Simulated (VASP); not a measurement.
## MgSc2C2: single point with PBE

Crystal: MgSc2C2.

```
Mg Sc C
1.0
     4.21997    0.00000    0.00000
    -2.10999    3.65461    0.00000
     0.00000    0.00000    5.49980
Mg Sc C
1 2 2
Cartesian
  0.0000 0.0000 2.1971
  0.0000 2.4364 4.9441
  2.1100 1.2182 4.9441
  0.0000 0.0000 4.2494
  0.0000 0.0000 0.1445
```

The cell was built from a structure type or drawn by symmetry, and may not be a known phase.

- Program: VASP 6.6.1
- Task: single point
- Functional: PBE
- Potentials or basis: VASP PAW PBE potentials, release 64 (Mg_sv, Sc_sv, C)
- Cutoff: 600 eV
- k mesh: 6 × 6 × 4
- Occupations: gaussian, width 0.1 eV
- Spin: no spin polarisation

```
Pressure               : 0.3 GPa
Largest force          : 0.077 eV/Å
Band gap on the k mesh : zero (bands 20 and 21 overlap by 0.99 eV)
```

Forces on the atoms (eV/Å):
```
Mg   0.000  0.000 -0.005
Sc   0.000  0.000  0.005
Sc   0.000  0.000  0.005
C    0.000  0.000 -0.077
C    0.000  0.000  0.073
```

Stress tensor (GPa, compression positive):
```
 0.42  0.00  0.00
 0.00  0.42  0.00
 0.00  0.00 -0.05
```

Levels at points of the mesh, in eV from the Fermi level:
```tsv
k point	band 18	band 19	band 20	band 21	band 22	band 23
(0.00, 0.00, 0.00)	-0.14	0.15	0.15	0.24	0.24	1.49
(0.50, 0.00, 0.00)	-1.79	-0.93	-0.76	-0.70	0.61	1.28
(0.00, 0.00, 0.50)	-0.63	-0.04	-0.04	0.14	0.14	0.94
(0.50, 0.00, 0.50)	-2.14	-1.98	-0.63	0.70	0.90	1.26
```

Wall time 42 s on 1 thread of Intel(R) Xeon(R) 6975P-C (Granite Rapids) (shared host), peak memory 0.26 GiB.

Caveat: the cutoff is under 1.25 times the usual one of these potentials, so pressure, stress and relaxed cells hold a basis-set (Pulay) error.

Refining the calculation:

A setting needs another look in the VASP run above. ENCUT = 600 eV leaves little margin over the default cutoff (ENMAX) of the Mg_sv potential. An incomplete basis shows most in the stress, where it acts as a false pressure (Pulay stress), and so also in a relaxed cell. The usual choice for stresses is about 1.3 times the largest ENMAX.

The run was repeated with this line in the INCAR, all else as before:

```
ENCUT = 650
```

|  | first run | second run |
| --- | --- | --- |
| pressure (GPa) | 0.27 | 0.18 |
| largest force on an atom (eV/Å) | 0.077 | 0.075 |

Here the changes are small in absolute terms, which could only be known by checking.

Both runs used VASP 6.6.1, the later one in a build with local bug fixes that don't change this comparison. The second took 77 s on one core of an Intel Xeon Platinum 8375C, on a shared host.

The run was started with:

```sh
cat potpaw_PBE.64/Mg_sv/POTCAR potpaw_PBE.64/Sc_sv/POTCAR potpaw_PBE.64/C/POTCAR > POTCAR
mpirun -np 1 vasp_std > vasp.out
```
